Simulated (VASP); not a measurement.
Crystal: Si4Ge.

```
CELL_PARAMETERS angstrom
2.86002 0.00000 0.00000
-1.43001 2.47685 0.00000
0.00000 0.00000 22.60588
ATOMIC_POSITIONS crystal
Si 0.33333 0.66667 0.95000
Si 0.33333 0.66667 0.15000
Si 0.33333 0.66667 0.35000
Si 0.33333 0.66667 0.55000
Si 0.66667 0.33333 0.05000
Si 0.66667 0.33333 0.45000
Si 0.66667 0.33333 0.65000
Si 0.66667 0.33333 0.85000
Ge 0.33333 0.66667 0.75000
Ge 0.66667 0.33333 0.25000
```

| Property | Result |
| --- | --- |
| Program | VASP 6.6.1 |
| Task | relaxation of cell and atoms |
| Functional | PBE |
| Potentials or basis | VASP PAW PBE potentials, release 64 (Si, Ge_d) |
| Cutoff | 600 eV |
| k mesh | 6 × 6 × 1 |
| Occupations | gaussian, width 0.1 eV |
| Spin | no spin polarisation |

At the start: pressure -2.3 GPa; volume 16.01 Å³/atom.

Q: Where does the relaxation end?

A: Over 26 steps the energy falls by 57.3 meV/atom and the volume is 15.94 Å³/atom (-0.5 %); space group P6_3/mmc (No. 194, to 0.1 Å) before and after.

Step by step:
```csv
step,energy change (eV),largest force (eV/Å),pressure (GPa),volume (Å³)
1,0.0000,0.5574,-2.32,160.14
2,-0.1579,0.6009,1.26,154.53
3,-0.2705,0.6167,-0.59,156.87
4,-0.3399,0.4746,0.34,155.09
5,-0.3849,0.2074,2.14,152.28
6,-0.4298,0.1708,0.62,154.77
7,-0.4330,0.1504,0.08,155.67
8,-0.4499,0.0883,-0.57,157.17
9,-0.4501,0.0885,-0.74,157.36
10,-0.4569,0.0695,-0.22,156.51
11,-0.4593,0.0552,0.35,155.57
12,-0.4633,0.0593,0.41,155.55
13,-0.4634,0.0587,0.41,155.55
14,-0.4663,0.0716,0.04,156.34
15,-0.4676,0.0917,-0.50,157.46
16,-0.4696,0.0958,-0.53,157.62
17,-0.4742,0.1060,-0.54,158.09
18,-0.4904,0.2114,-0.63,159.04
19,-0.5643,0.1283,-0.69,160.94
20,-0.5607,0.1992,-0.59,161.50
21,-0.5649,0.1471,-0.70,161.09
22,-0.5532,0.2553,0.47,159.87
23,-0.5671,0.1606,-0.34,160.74
24,-0.5727,0.0727,-0.07,159.85
25,-0.5727,0.0079,0.27,159.09
26,-0.5732,0.0278,0.22,159.41
```

Final structure:
```xyz
10
Lattice="2.9100 0.0000 0.0000 -1.4550 2.5202 0.0000 0.0000 0.0000 21.7371" Properties=species:S:1:pos:R:3 pbc="T T T"
Si    0.0000    1.6801   20.7293
Si    0.0000    1.6801    2.9189
Si    0.0000    1.6801    7.9496
Si    0.0000    1.6801   11.8763
Si    1.4550    0.8401    1.0078
Si    1.4550    0.8401    9.8608
Si    1.4550    0.8401   13.7875
Si    1.4550    0.8401   18.8182
Ge    0.0000    1.6801   16.3028
Ge    1.4550    0.8401    5.4343
```

Caveat: the k points lie up to 0.42 Å⁻¹ apart in the final cell; the highest band isn't always empty, so the run may have too few bands.

The PBE cell relaxation behind this (10 atoms in its input) took 13 min on one MPI rank of AMD EPYC 7R13 (Zen 3). Command: `mpirun -np 1 vasp_std > vasp.out`. The host was shared, so the time is rough.

A closer look at the VASP input:

The output of the VASP run above holds a warning:

```
Your highest band is occupied at some k-points! Unless you are
performing a calculation for an insulator or semiconductor, without
unoccupied bands, you have included TOO FEW BANDS!! Please increase
the parameter NBANDS in file INCAR to ensure that the highest band
is unoccupied at all k-points. It is always recommended to include
a few unoccupied bands to accelerate the convergence of
molecular-dynamics runs (even for insulators or semiconductors),
since the presence of unoccupied bands improves wavefunction
prediction and helps to suppress 'band-crossings'.
```

With 36 bands the highest one wasn't always empty. A run without an empty band can't tell whether further states should be occupied, and if they should, its results are off.

So the calculation was run again with this line in the INCAR, all else as before:

```
NBANDS = 51
```

The warning no longer appears.

|  | first run | second run |
| --- | --- | --- |
| energy per atom, σ → 0 (eV) | -4.7345 | -4.7231 |
| relaxed volume per atom (Å³) | 15.94 | 15.57 |
| relaxed length of the first cell vector (Å) | 2.910 | 2.864 |
| relaxed length of the third cell vector (Å) | 21.737 | 21.921 |

With the change the energy per atom rises by 0.0114 eV and the relaxed volume per atom shrinks by 0.37 Å³ (2.3 %). A relaxation stops anywhere within its force threshold, so in a soft cell part of that change may come from there. The second run ends at a higher free energy than the first, so it may have settled in another state. The second run ends far from its input cell, whose plane waves it kept, so it should be relaxed again from there. The other settings and the input cell are as before, and weren't tested.

Both runs used VASP 6.6.1, the later one in a build with local bug fixes that don't change this comparison. The second took 9.4 min on one core of an Intel Xeon 6975P-C, on a shared host.
